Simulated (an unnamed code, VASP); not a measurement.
# The cost of calculations on TaCuN2

The system is a crystal of composition TaCuN2. A run at the G₀W₀@LDA level (4 atoms, 4×4×4 k mesh) finished in 11 min in VASP, with 1 MPI rank on an AMD EPYC 9R14 (Zen 4).

Cell: 4 atoms, space group R-3m, edges of 6.072 Å, angles of 30°, 12.37 Å³ per atom. Single points, computed with VASP 6.6.1. Settings: no spin polarisation.

| Method | Basis | k mesh | Gap (eV) | Pressure (GPa) | Largest force (eV/Å) | Wall time | Hardware | Notes |
| --- | --- | --- | --- | --- | --- | --- | --- | --- |
| PBE | PAW (Cu, N, Ta_pv), 600 eV | 4×4×4 | 0.48 | 4.8 | 0.127 | 72 s | 1 MPI rank, Intel Xeon | also forces, stress and fields on a grid |
| r²SCAN | PAW (Cu, N, Ta_pv), 660 eV | 4×4×4 | 0.73 | 1.4 | 0.003 | 5.2 min | 1 MPI rank, Intel Xeon | also forces and stress |
| G₀W₀@LDA | PAW (Cu_GW, N_GW, Ta_sv_GW), 500 eV | 4×4×4 | 1.07 | – | – | 11 min | 1 MPI rank, AMD EPYC 9R14 (Zen 4) | 82 bands; screening to 60 eV; PRECFOCK = Fast |
| G₀W₀@PBEsol | PAW (Cu_GW, N_GW, Ta_sv_GW), 500 eV | 2×2×2 | 0.69 | – | – | 1.8 min | 1 MPI rank, AMD EPYC (Zen 5) | 82 bands; screening to 60 eV; PRECFOCK = Fast |
| G₀W₀@r²SCAN | PAW (Cu_GW, N_GW, Ta_sv_GW), 500 eV | 4×4×4 | 0.87 | – | – | 17 min | 1 MPI rank, Intel Xeon | 82 bands; screening to 150 eV; PRECFOCK = Fast |

No ratio to PBE is drawn for the higher levels, since the runs differ in hardware or settings. The 1.07 eV of G₀W₀@LDA is a quasiparticle gap; its starting point has 0.40 eV. The time of r²SCAN includes a first step with PBE, which took 88 s. Of the 17 min for G₀W₀@r²SCAN, the GW step itself took 10 min.

Another cell: 4 atoms, space group R-3m, edges of 6.088 Å, angles of 29.8°, 12.38 Å³ per atom. Single points with forces and stress, run with the unnamed code. Settings: no spin polarisation.

| Method | Basis | k mesh | Gap (eV) | Pressure (GPa) | Largest force (eV/Å) | Hardware | Notes |
| --- | --- | --- | --- | --- | --- | --- | --- |
| PBE | PAW, 420 eV | 10×10×10 | 1.01 | 24.3 | 6.570 | 2 threads, Intel Xeon at 2.7 GHz |  |
| r²SCAN | PAW, 500 eV | 8×8×8 | 1.32 | 20.9 | 6.708 | 1 thread, Intel Xeon at 2.3 GHz | also fields on a grid |
| PBE0 | PAW, 420 eV | 8×8×8 | 2.74 | 21.2 | 6.611 | 1 × NVIDIA H100 + 2 threads, AMD EPYC 7R13 (Zen 3) | also bands on a path and fields on a grid |

No ratio to PBE is drawn for r²SCAN or PBE0, since the runs differ in hardware and settings. The forces show that the atoms are well away from equilibrium.

The starting cell is the same as just above. Relaxations of cell and atoms, computed with VASP 6.6.1. Settings: plane waves to 600 eV with PAW (Cu, N, Ta_pv); no spin polarisation.

| Method | k mesh | Relaxed volume (Å³/atom) | Gap (eV) | Wall time | Hardware |
| --- | --- | --- | --- | --- | --- |
| PBEsol | 9×9×9 | 12.21 | 0.43 | 57 min | 1 MPI rank, Intel Xeon |
| r²SCAN | 8×8×8 | 12.43 | 0.75 | 65 min | 2 MPI ranks, AMD EPYC 9R45 (Zen 5) |

No cost ratio is given, since the runs differ in hardware and settings.

Each step of the G₀W₀@LDA run was launched with `mpirun -np 1 vasp_std > vasp.out`.

Each time is the wall time of a single run on a host shared with other jobs, which makes it rough. The unnamed code was a development build of December 2026. Gaps are read on the k mesh, which can miss the band edges. The 2×2×2 mesh is coarse, and a denser one would cost more. The results hold for the settings shown, and need not be converged.

Checking the settings:

The output of one of the VASP runs behind these results (TaCuN2, GW on LDA, 4×4×4 mesh) holds a warning:

```
Automatic setting of frequency mesh for GW failed. Frequency mesh
properly not suitable for determining QP energies. Consider
increasing number of kpoints.
```

The frequency grid, with NOMEGA = 96 and OMEGAMAX = 20, is too coarse for a Kohn–Sham gap of 0.40 eV. The warning speaks of k-points, but it appears when OMEGAMAX/NOMEGA is more than about half the Kohn–Sham gap, and a denser frequency grid ends it on the same k mesh.

The run was repeated with this line in the INCAR, and nothing else changed:

```
NOMEGA = 192
```

The warning no longer appears. A third run, with NOMEGA = 288, tests whether that is enough.

|  | first run | second run | third run |
| --- | --- | --- | --- |
| quasiparticle gap (eV) | 1.07 | 1.06 | 1.05 |
| least direct quasiparticle gap (eV) | 1.72 | 1.70 | 1.69 |

Here the coarse grid did little harm: the three values of the gap lie within 0.02 eV, and those of the direct gap within 0.03 eV. That could only be known by checking. The k mesh, the bands and the response cutoff are unchanged, so this says nothing about their convergence.

All runs used VASP 6.6.1, the later ones in a build with local bug fixes that don't change this comparison. The second took 11 min on one core of an Intel Xeon 6975P-C, on a shared host.

One of the unnamed-code runs was launched with `dft run input.yaml --threads 2 --pin off --max-ram 5120MiB --backend cpu --events-out ev --progress --plain --runs-dir out`.
